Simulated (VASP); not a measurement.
# GW on BaO: a test of the settings, part 2 of 3

How far does the GW correction to the gap of BaO depend on the settings? The starting structure is a cell with measured lattice constants from the literature and the atomic positions of a Crystallography Open Database entry. Cell and atoms stay as given.

VASP 6.6.1.

Results so far: G0W0 (response cutoff 100 eV, 4×4×4 mesh) 3.17 eV; G0W0 (response cutoff 160 eV, 4×4×4 mesh) 3.29 eV.

## 4. G0W0 (response cutoff 240 eV, 4×4×4 mesh)

Level of this step: G0W0 on LDA; plane waves and PAW (Ba_sv_GW, O_GW) (VASP).

It reads the orbitals and their derivatives (WAVECAR and WAVEDER) of a run with the empty bands, which follows a ground-state run; neither is shown.

Input file INCAR:

```
SYSTEM = BaO
PREC = Accurate
ENCUT = 440
ISMEAR = 0
SIGMA = 0.01
LREAL = .FALSE.
GGA = CA
NBANDS = 360
ALGO = EVGW0
NELMGW = 1
ENCUTGW = 240
NOMEGA = 40
PRECFOCK = Fast
NBANDSGW = 16
LWAVE = .FALSE.
LCHARG = .FALSE.
```

Input file POSCAR:

```
BaO
1.0
    0.0000000000      2.7695000000      2.7695000000
    2.7695000000      0.0000000000      2.7695000000
    2.7695000000      2.7695000000      0.0000000000
Ba O
1 1
Direct
    0.0000000000      0.0000000000      0.0000000000
    0.5000000000      0.5000000000      0.5000000000
```

Input file KPOINTS:

```
Automatic mesh
0
Gamma
4 4 4
0 0 0
```

PAW data sets: Ba_sv_GW and O_GW (LDA family, release 64).

Run with:

```console
mpirun -np 4 vasp_std
```

What it wrote:

```text
[banner, memory and clock lines left out]
running    4 mpi-ranks, on    1 nodes
[...]
|                                                                             |
|           W    W    AA    RRRRR   N    N  II  N    N   GGGG   !!!           |
|           W    W   A  A   R    R  NN   N  II  NN   N  G    G  !!!           |
|           W    W  A    A  R    R  N N  N  II  N N  N  G       !!!           |
|           W WW W  AAAAAA  RRRRR   N  N N  II  N  N N  G  GGG   !            |
|           WW  WW  A    A  R   R   N   NN  II  N   NN  G    G                |
|           W    W  A    A  R    R  N    N  II  N    N   GGGG   !!!           |
|                                                                             |
|     The default for ENCUTGWSOFT is different in this version of VASP.       |
|     please manually set ENCUTGWSOFT =240 in the INCAR file.                 |
|                                                                             |

 LDA part: xc-table for (Slater(with rela. corr.)+CA(PZ))
[...]
total number of BLAS operations       2010.49 Gflops
NQ=   4    0.2500    0.2500    0.0000,
|.........|.........|.........|.........|.........|.........|.........|.........
 performed       2764000 updates of chi_q(r,r)
 total number of BLAS operations       2785.86 Gflops
NQ=   5    0.5000    0.2500    0.0000,
|.........|.........|.........|.........|.........|.........|.........|.........
 performed       3815000 updates of chi_q(r,r)
 total number of BLAS operations       3888.35 Gflops
NQ=   6   -0.2500    0.2500    0.0000,
|.........|.........|.........|.........|.........|.........|.........|.........
 performed       4751000 updates of chi_q(r,r)
 total number of BLAS operations       4875.51 Gflops
NQ=   7    0.5000    0.5000    0.0000,
|.........|.........|.........|.........|.........|.........|.........|.........
 performed       5364000 updates of chi_q(r,r)
 total number of BLAS operations       5449.93 Gflops
NQ=   8   -0.2500    0.5000    0.2500,
|.........|.........|.........|.........|.........|.........|.........|.........
 performed       6162000 updates of chi_q(r,r)
 total number of BLAS operations       6277.52 Gflops
 resolving degeneracies of screened two electron integrals

 calculate QP shifts <psi_nk| G(iteration)W_0 |psi_nk>: iteration 1
 entering main loop
[key lines of the parts left out:]
E-fermi :   4.9158
```

Wall time 2.7 min (4 MPI ranks of AMD EPYC 9R14 (Zen 4), shared host); peak memory 1.3 GiB; 8.7 min of CPU time.

OUTCAR, selected parts (step 4):

```text
 QP shifts <psi_nk| G(iteration)W_0 |psi_nk>: iteration 1
 for sc-GW calculations column KS-energies equals QP-energies in previous step
 and V_xc(KS)=  KS-energies - (<T + V_ion + V_H > + <T+V_H+V_ion>^1  + <V_x>^1)
 k-point   1 :       0.0000    0.0000    0.0000
  band No.  KS-energies  QP-energies   sigma(KS)   V_xc(KS)     V^pw_x(r,r')   Z            occupation Imag(sigma)
    ...
      5      -6.2039      -7.8029     -16.7039     -14.6227     -19.5006       0.7682       2.0000       0.1857
      6       3.5049       2.7627     -19.2397     -18.1963     -23.1019       0.7114       2.0000       0.1678
      7       3.5049       2.7627     -19.2397     -18.1963     -23.1019       0.7114       2.0000       0.1678
      8       3.5049       2.7627     -19.2397     -18.1963     -23.1019       0.7114       2.0000       0.1678
      9       7.3450       8.2228      -8.7740      -9.8472      -4.9439       0.8179       0.0000      -0.1631
     10       8.6377       9.5643      -8.9073     -10.0533      -4.6312       0.8086       0.0000      -0.1885
     11       8.6377       9.5643      -8.9073     -10.0533      -4.6312       0.8086       0.0000      -0.1885
     12       8.6377       9.5643      -8.9073     -10.0533      -4.6312       0.8086       0.0000      -0.1885
    ...

[... 1 part as in an earlier step ...]

[... 2 further parts left out ...]
[key lines of the parts left out:]
E-fermi :   4.9158
```

G0W0 (response cutoff 240 eV, 4×4×4 mesh): the quasiparticle gap on this mesh is 3.409 eV, +1.526 eV from the LDA gap on the same points, with 360 bands.

## 5. GW0 with iterated eigenvalues (response cutoff 160 eV, 4×4×4 mesh)

It reads the orbitals and their derivatives (WAVECAR and WAVEDER) of a run with the empty bands, which follows a ground-state run; neither is shown.

INCAR, as its differences from that of step 4:

```diff
@@ -7,6 +7,6 @@
 GGA = CA
-NBANDS = 360
+NBANDS = 196
 ALGO = EVGW0
-NELMGW = 1
-ENCUTGW = 240
+NELMGW = 4
+ENCUTGW = 160
 NOMEGA = 40
```

POSCAR is that of step 4.

KPOINTS is that of step 4.

Run with:

```console
mpirun -np 4 vasp_std
```

What it wrote:

```text
[banner, memory and clock lines left out]
running    4 mpi-ranks, on    1 nodes
[...]
[... a notice as in an earlier step ...]

 LDA part: xc-table for (Slater(with rela. corr.)+CA(PZ))
 , standard interpolation
 found WAVECAR, reading the header
 POSCAR, INCAR and KPOINTS ok, starting setup
[...]
reading WAVECAR
 the WAVECAR file was read successfully
 initial charge from wavefunction
 available memory per node:     33.10 GB, setting MAXMEM to     33893

 The Fermi energy was updated, please check that it is located mid-gap
 values below the HOMO (VB) or above the LUMO (CB) will cause erroneous energies
 E-fermi :   4.9158

 calculate exact exchange contribution
 the WAVEDER file was read successfully
energies w=
    0.000    0.000    0.846    0.000    1.686    0.000    2.517    0.000
    3.335    0.000    4.136    0.000    4.920    0.000    5.687    0.000
    6.436    0.000    7.171    0.000    7.892    0.000    8.603    0.000
[...]
total number of BLAS operations        295.38 Gflops
NQ=   4    0.2500    0.2500    0.0000,
|.........|.........|.........|.........|.........|.........|.........|.........
 performed       1489000 updates of chi_q(r,r)
 total number of BLAS operations        433.97 Gflops
NQ=   5    0.5000    0.2500    0.0000,
|.........|.........|.........|.........|.........|.........|.........|.........
 performed       2057000 updates of chi_q(r,r)
 total number of BLAS operations        601.73 Gflops
NQ=   6   -0.2500    0.2500    0.0000,
|.........|.........|.........|.........|.........|.........|.........|.........
 performed       2563000 updates of chi_q(r,r)
 total number of BLAS operations        757.27 Gflops
NQ=   7    0.5000    0.5000    0.0000,
|.........|.........|.........|.........|.........|.........|.........|.........
 performed       2893000 updates of chi_q(r,r)
 total number of BLAS operations        852.72 Gflops
NQ=   8   -0.2500    0.5000    0.2500,
|.........|.........|.........|.........|.........|.........|.........|.........
 performed       3323000 updates of chi_q(r,r)
 total number of BLAS operations        990.59 Gflops
 resolving degeneracies of screened two electron integrals

 calculate QP shifts <psi_nk| G(iteration)W_0 |psi_nk>: iteration 4
 entering main loop
```

It took 3.9 min on 4 MPI ranks; peak memory 0.81 GiB; 13 min of CPU time.

From OUTCAR (step 5):

```text
 QP shifts <psi_nk| G(iteration)W_0 |psi_nk>: iteration 2
 k-point   1 :       0.0000    0.0000    0.0000
  band No. old QP-enery  QP-energies   sigma(KS)   T+V_ion+V_H  V^pw_x(r,r')   Z            occupation Imag(sigma)
    ...
      5      -7.6467      -7.9300     -16.4265       8.4187     -19.5006       0.7848       2.0000       0.2776
      6       2.9089       2.7655     -18.9926      21.7013     -23.1019       0.7159       2.0000       0.2413
      7       2.9089       2.7655     -18.9926      21.7013     -23.1019       0.7159       2.0000       0.2413
      8       2.9089       2.7655     -18.9926      21.7013     -23.1019       0.7159       2.0000       0.2413
      9       8.2709       8.3985      -8.7654      17.1923      -4.9439       0.8180       0.0000      -0.1238
     10       9.6245       9.7984      -8.8523      18.6910      -4.6312       0.8118       0.0000      -0.1521
     11       9.6245       9.7984      -8.8523      18.6910      -4.6312       0.8118       0.0000      -0.1521
     12       9.6245       9.7984      -8.8523      18.6910      -4.6312       0.8118       0.0000      -0.1521
    ...

 QP shifts <psi_nk| G(iteration)W_0 |psi_nk>: iteration 3
 k-point   1 :       0.0000    0.0000    0.0000
  band No. old QP-enery  QP-energies   sigma(KS)   T+V_ion+V_H  V^pw_x(r,r')   Z            occupation Imag(sigma)
    ...
      5      -7.9300      -7.9848     -16.4190       8.4187     -19.5006       0.7795       2.0000       0.2753
      6       2.7655       2.7301     -18.9852      21.7013     -23.1019       0.7160       2.0000       0.2416
      7       2.7655       2.7301     -18.9852      21.7013     -23.1019       0.7160       2.0000       0.2416
      8       2.7655       2.7301     -18.9852      21.7013     -23.1019       0.7160       2.0000       0.2416
      9       8.3985       8.4151      -8.7734      17.1923      -4.9439       0.8185       0.0000      -0.1235
     10       9.7984       9.8250      -8.8598      18.6910      -4.6312       0.8110       0.0000      -0.1526
     11       9.7984       9.8250      -8.8598      18.6910      -4.6312       0.8110       0.0000      -0.1526
     12       9.7984       9.8250      -8.8598      18.6910      -4.6312       0.8110       0.0000      -0.1526
    ...

 QP shifts <psi_nk| G(iteration)W_0 |psi_nk>: iteration 4
 k-point   1 :       0.0000    0.0000    0.0000
  band No. old QP-enery  QP-energies   sigma(KS)   T+V_ion+V_H  V^pw_x(r,r')   Z            occupation Imag(sigma)
    ...
      5      -7.9848      -7.9962     -16.4181       8.4187     -19.5006       0.7802       2.0000       0.2741
      6       2.7301       2.7211     -18.9838      21.7013     -23.1019       0.7160       2.0000       0.2417
      7       2.7301       2.7211     -18.9838      21.7013     -23.1019       0.7160       2.0000       0.2417
      8       2.7301       2.7211     -18.9838      21.7013     -23.1019       0.7160       2.0000       0.2417
      9       8.4151       8.4169      -8.7749      17.1923      -4.9439       0.8184       0.0000      -0.1234
     10       9.8250       9.8287      -8.8614      18.6910      -4.6312       0.8107       0.0000      -0.1527
     11       9.8250       9.8287      -8.8614      18.6910      -4.6312       0.8107       0.0000      -0.1527
     12       9.8250       9.8287      -8.8614      18.6910      -4.6312       0.8107       0.0000      -0.1527
    ...

[... 3 parts as in an earlier step ...]

[... 1 further part left out ...]
[key lines of the parts left out:]
E-fermi :   4.9158
```

GW0 with iterated eigenvalues (response cutoff 160 eV, 4×4×4 mesh): the quasiparticle gap on this mesh is 3.618 eV, +1.735 eV from the LDA gap on the same points, with 196 bands.

## 6. G0W0 (response cutoff 100 eV, 5×5×5 mesh)

It reads the orbitals and their derivatives (WAVECAR and WAVEDER) of a run with the empty bands, which follows a ground-state run; neither is shown.

INCAR, as its differences from that of step 5:

```diff
@@ -7,6 +7,6 @@
 GGA = CA
-NBANDS = 196
+NBANDS = 100
 ALGO = EVGW0
-NELMGW = 4
-ENCUTGW = 160
+NELMGW = 1
+ENCUTGW = 100
 NOMEGA = 40
```

POSCAR is that of step 5.

Input file KPOINTS:

```
Automatic mesh
0
Gamma
5 5 5
0 0 0
```

Run with:

```console
mpirun -np 4 vasp_std
```

What it wrote:

```text
[banner, memory and clock lines left out]
running    4 mpi-ranks, on    1 nodes
[...]
[... a notice as in an earlier step ...]

 LDA part: xc-table for (Slater(with rela. corr.)+CA(PZ))
 , standard interpolation
 found WAVECAR, reading the header
 POSCAR, INCAR and KPOINTS ok, starting setup
[...]
reading WAVECAR
 the WAVECAR file was read successfully
 initial charge from wavefunction
 available memory per node:     32.83 GB, setting MAXMEM to     33615

 The Fermi energy was updated, please check that it is located mid-gap
 values below the HOMO (VB) or above the LUMO (CB) will cause erroneous energies
 E-fermi :   4.9423

 calculate exact exchange contribution
 the WAVEDER file was read successfully
energies w=
    0.000    0.000    0.926    0.000    1.846    0.000    2.755    0.000
    3.650    0.000    4.528    0.000    5.386    0.000    6.226    0.000
    7.046    0.000    7.850    0.000    8.640    0.000    9.419    0.000
[...]
total number of BLAS operations        147.88 Gflops
NQ=   6   -0.4000    0.2000    0.0000,
|.........|.........|.........|.........|.........|.........|.........|.........
 performed       2474000 updates of chi_q(r,r)
 total number of BLAS operations        188.95 Gflops
NQ=   7   -0.2000    0.2000    0.0000,
|.........|.........|.........|.........|.........|.........|.........|.........
 performed       2930000 updates of chi_q(r,r)
 total number of BLAS operations        221.87 Gflops
NQ=   8    0.4000    0.4000    0.0000,
|.........|.........|.........|.........|.........|.........|.........|.........
 performed       3290000 updates of chi_q(r,r)
 total number of BLAS operations        246.25 Gflops
NQ=   9   -0.4000    0.4000    0.0000,
|.........|.........|.........|.........|.........|.........|.........|.........
 performed       3746000 updates of chi_q(r,r)
 total number of BLAS operations        283.46 Gflops
NQ=  10   -0.4000    0.4000    0.2000,
|.........|.........|.........|.........|.........|.........|.........|.........
 performed       4298000 updates of chi_q(r,r)
 total number of BLAS operations        325.01 Gflops
 resolving degeneracies of screened two electron integrals

 calculate QP shifts <psi_nk| G(iteration)W_0 |psi_nk>: iteration 1
 entering main loop
```

Elapsed: 76 s, on 4 MPI ranks; peak memory 0.79 GiB; 4 min of CPU time.

OUTCAR, selected parts (step 6):

```text
 QP shifts <psi_nk| G(iteration)W_0 |psi_nk>: iteration 1
 for sc-GW calculations column KS-energies equals QP-energies in previous step
 and V_xc(KS)=  KS-energies - (<T + V_ion + V_H > + <T+V_H+V_ion>^1  + <V_x>^1)
 k-point   1 :       0.0000    0.0000    0.0000
  band No.  KS-energies  QP-energies   sigma(KS)   V_xc(KS)     V^pw_x(r,r')   Z            occupation Imag(sigma)
    ...
      5      -6.2035      -7.4131     -16.1734     -14.6226     -19.4890       0.7799       2.0000       0.2760
      6       3.5003       3.1015     -18.7533     -18.1982     -23.0705       0.7184       2.0000       0.2095
      7       3.5003       3.1015     -18.7533     -18.1982     -23.0705       0.7184       2.0000       0.2095
      8       3.5003       3.1015     -18.7533     -18.1982     -23.0705       0.7184       2.0000       0.2095
      9       7.3444       8.3240      -8.6498      -9.8478      -4.9895       0.8177       0.0000      -0.1232
     10       8.6379       9.7711      -8.6540     -10.0537      -4.6439       0.8096       0.0000      -0.1517
     11       8.6379       9.7711      -8.6540     -10.0537      -4.6439       0.8096       0.0000      -0.1517
     12       8.6379       9.7711      -8.6540     -10.0537      -4.6439       0.8096       0.0000      -0.1517
    ...

[... 1 part as in an earlier step ...]

[... 2 further parts left out ...]
[key lines of the parts left out:]
E-fermi :   4.9423
```

G0W0 (response cutoff 100 eV, 5×5×5 mesh): the quasiparticle gap on this mesh is 3.469 eV, +1.322 eV from the LDA gap on the same points, with 100 bands.

## Correction: the frequency grid was too coarse

VASP gave no warning about it, but the frequency grid of the run of step 5 is coarse. NOMEGA = 40 has to cover frequencies up to 264 eV, and near 10 eV its points are 0.70 eV apart. Unless CSHIFT is set, fewer frequencies also mean a wider broadening of the response, and a wide broadening shifts the quasiparticle levels.

The cure is more frequencies, with the end of the grid's dense part (OMEGAMAX) set by hand. CSHIFT is fixed as well, or the broadening would change with every grid. After a fresh ground state and empty bands, the GW step runs with these changes:

```diff
-NOMEGA = 40
+NOMEGA = 384
+MAXMEM = 1400
+OMEGAMAX = 30
+CSHIFT = 0.2
```

MAXMEM only caps each rank's memory. Started by `mpirun -np 7 vasp_std`, it gives these band edges in OUTCAR:

```text
 k-point   7 :       0.5000    0.5000    0.0000
  band No. old QP-enery  QP-energies   sigma(KS)   T+V_ion+V_H  V^pw_x(r,r')   Z            occupation Imag(sigma)
    ...
      8       3.2558       3.2499     -19.2057      22.4534     -23.1263       0.7243       2.0000       0.0465
      9       6.7979       6.8027      -8.0682      14.8720      -4.2453       0.8234       0.0000      -0.0391
```

The series that tests it:

| run | NOMEGA | OMEGAMAX (eV) | CSHIFT (eV) | spacing near 10 eV (eV) | gap (eV) | wall time |
| --- | --- | --- | --- | --- | --- | --- |
| first run | 40 | default | default | 0.70 | 3.618 | 3.9 min |
| the same again | 40 | default | default | 0.70 | 3.621 | 3.3 min |
| test | 192 | 30 | 0.4 | 0.30 | 3.579 | 3.9 min |
| test | 192 | 30 | 0.2 | 0.30 | 3.552 | 4 min |
| rerun | 384 | 30 | 0.2 | 0.15 | 3.553 | 5.1 min |

Doubling the grid from 192 to 384 points moves the gap by under 1 meV. Halving the broadening from 0.4 to 0.2 eV moves it by 26 meV. The rerun is thus converged in the frequency integration to about 0.02 eV. The first run was on 4 MPI ranks of AMD EPYC 9R14 (Zen 4), shared host. The new runs used another build of VASP 6.6.1, on 7 MPI ranks of AMD EPYC (Zen 3) in a virtual machine, shared host.

Each of these GW runs was repeated in this way:

| run | first gap (eV) | rerun (eV) | change (eV) | direct gap (eV) | NOMEGA | last doubling (eV) | wall time, on various hosts |
| --- | --- | --- | --- | --- | --- | --- | --- |
| G0W0 on LDA, 100 bands, ENCUTGW 100 eV, 4×4×4 mesh | 3.170 | 3.114 | -0.056 | 3.170 → 3.114 | 40 → 384 | 0.000 | 32 s (4 ranks) → 41 s (5 ranks) |
| G0W0 on LDA, 196 bands, ENCUTGW 160 eV, 4×4×4 mesh | 3.288 | 3.237 | -0.051 | 3.288 → 3.237 | 40 → 384 | -0.001 | 62 s (4 ranks) → 89 s (7 ranks) |
| evGW0 on LDA, 196 bands, ENCUTGW 160 eV, 4×4×4 mesh (step 5) | 3.618 | 3.553 | -0.065 | 3.618 → 3.553 | 40 → 384 | 0.000 | 3.9 min (4 ranks) → 5.1 min (7 ranks) |
| G0W0 on LDA, 360 bands, ENCUTGW 240 eV, 4×4×4 mesh (step 4) | 3.409 | 3.355 | -0.054 | 3.409 → 3.355 | 40 → 384 | +0.002 | 2.7 min (4 ranks) → 4.5 min (8 ranks) |
| G0W0 on LDA, 100 bands, ENCUTGW 100 eV, 5×5×5 mesh (step 6) | 3.469 | 3.422 | -0.047 | 3.633 → 3.585 | 40 → 384 | 0.000 | 76 s (4 ranks) → 91 s (5 ranks) |

The coarse grids put every gap too high, by 0.05 to 0.06 eV. The reruns' values replace them. Differences between these gaps change by up to 0.018 eV. Anything else that rests on VASP's first quasiparticle levels still carries the first grid's error. The reruns keep the bands, response cutoff and k mesh of the first, so they say nothing about convergence in those.

(Part 2 of 3 ends here.)

[Lines on the potential files, build, host, timing and source positions are cut from VASP's logs without a mark.]

[Logs are printed without paths, hosts, clocks, repeated set-up lines and the standing remarks that a program may print on its own settings, such as how far it seeks lower states.]

[Hosts, paths, dates, database ids (printed as entryN), source tags and the programs' standing remarks are cut or masked in the printed files.]
